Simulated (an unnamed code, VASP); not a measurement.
**MgO: VASP beside the unnamed code**

Contents of INCAR:

```
SYSTEM = MgO
PREC = Accurate
ENCUT = 600
EDIFF = 1E-6
ISMEAR = 0
SIGMA = 0.05
LREAL = .False.
LASPH = .True.
NELM = 120
ALGO = Normal
ISIF = 2
LWAVE = .False.
LCHARG = .False.
GGA = CA
NBANDS = 15
GGA_COMPAT = .False.
```

Contents of KPOINTS:

```
Automatic mesh
0
Gamma
  9 9 8
  0 0 0
```

POSCAR

```
MgO
1.0
    2.8498802763      0.0000000000      0.0000000000
   -1.4249401382      2.4680687170      0.0000000000
    0.0000000000      0.0000000000      2.6796800000
Mg O
1 1
Direct
    0.0000000000      0.0000000000      0.0000000000
    0.3333333333      0.6666666667      0.5000000000
```

Input for the unnamed code:

```yaml
crystal:
  lattice:
    - [2.8498802763, 0.0, 0.0]
    - [-1.4249401382, 2.468068717, 0.0]
    - [0.0, 0.0, 2.67968]
  atoms:
    - { symbol: Mg, position: [0.0, 0.0, 0.0] }
    - { symbol: O, position: [0.3333333333, 0.6666666667, 0.5] }
basis:
  ecutwfc: 420
kpoints:
  mp_grid: { grid: [9, 9, 8] }
hamiltonian:
  xc: lda
scf:
  occupations: { method: gaussian, width: 0.05 }
output:
  forces: true
  stress: true
  eigenvalues: true
```

Change from the starting cell: strain -0.030 along x and y, +0.000 along z, atoms carried along.

Alike in both runs: task single point; functional LDA; k mesh 9 × 9 × 8; occupations gaussian, width 0.05 eV; no spin polarisation.

```csv
,VASP,unnamed code
version,VASP 6.6.1,unnamed code
potentials or method,"VASP PAW LDA potentials, release 64 (Mg_sv, O), cutoff 600 eV","scalar-relativistic, plane waves, PAW"
valence electrons in the cell,16,16
```

VASP gave:

```
gap on the k mesh at the Fermi level (eV) : 3.35
least direct gap on the mesh (eV)         : 3.83
```

Estimate the unnamed code's values.

gap on the k mesh at the Fermi level (eV): 3.32; least direct gap on the mesh (eV): 3.81.

LDA's correlation is that of Perdew and Zunger in VASP and of Perdew and Wang (1992) in the unnamed code.

Noted on VASP's run: the cutoff is short for stress, so the pressure is rough.

Follow-up:

There is a fault in the input of the VASP run above. ENCUT = 600 eV leaves little margin over the default cutoff (ENMAX) of the Mg_sv potential. An incomplete basis shows most in the stress, where it acts as a false pressure (Pulay stress), and so also in a relaxed cell. The usual choice for stresses is about 1.3 times the largest ENMAX.

So the calculation was run again with this line in the INCAR, and nothing else changed:

```
ENCUT = 650
```

|  | first run | second run |
| --- | --- | --- |
| pressure (GPa) | -1.50 | -1.86 |
| gap on the k mesh (eV) | 3.35 | 3.35 |

With the change the pressure falls by 0.36 GPa. As far as this setting goes, the second run's values are the better ones. The other settings and the input cell are as before, and weren't tested.

Both runs used VASP 6.6.1, the later one in a build with local bug fixes that don't change this comparison.

The VASP run was launched with:

```sh
cat potpaw_LDA.64/Mg_sv/POTCAR potpaw_LDA.64/O/POTCAR > POTCAR
mpirun -np 1 vasp_std > vasp.out
```
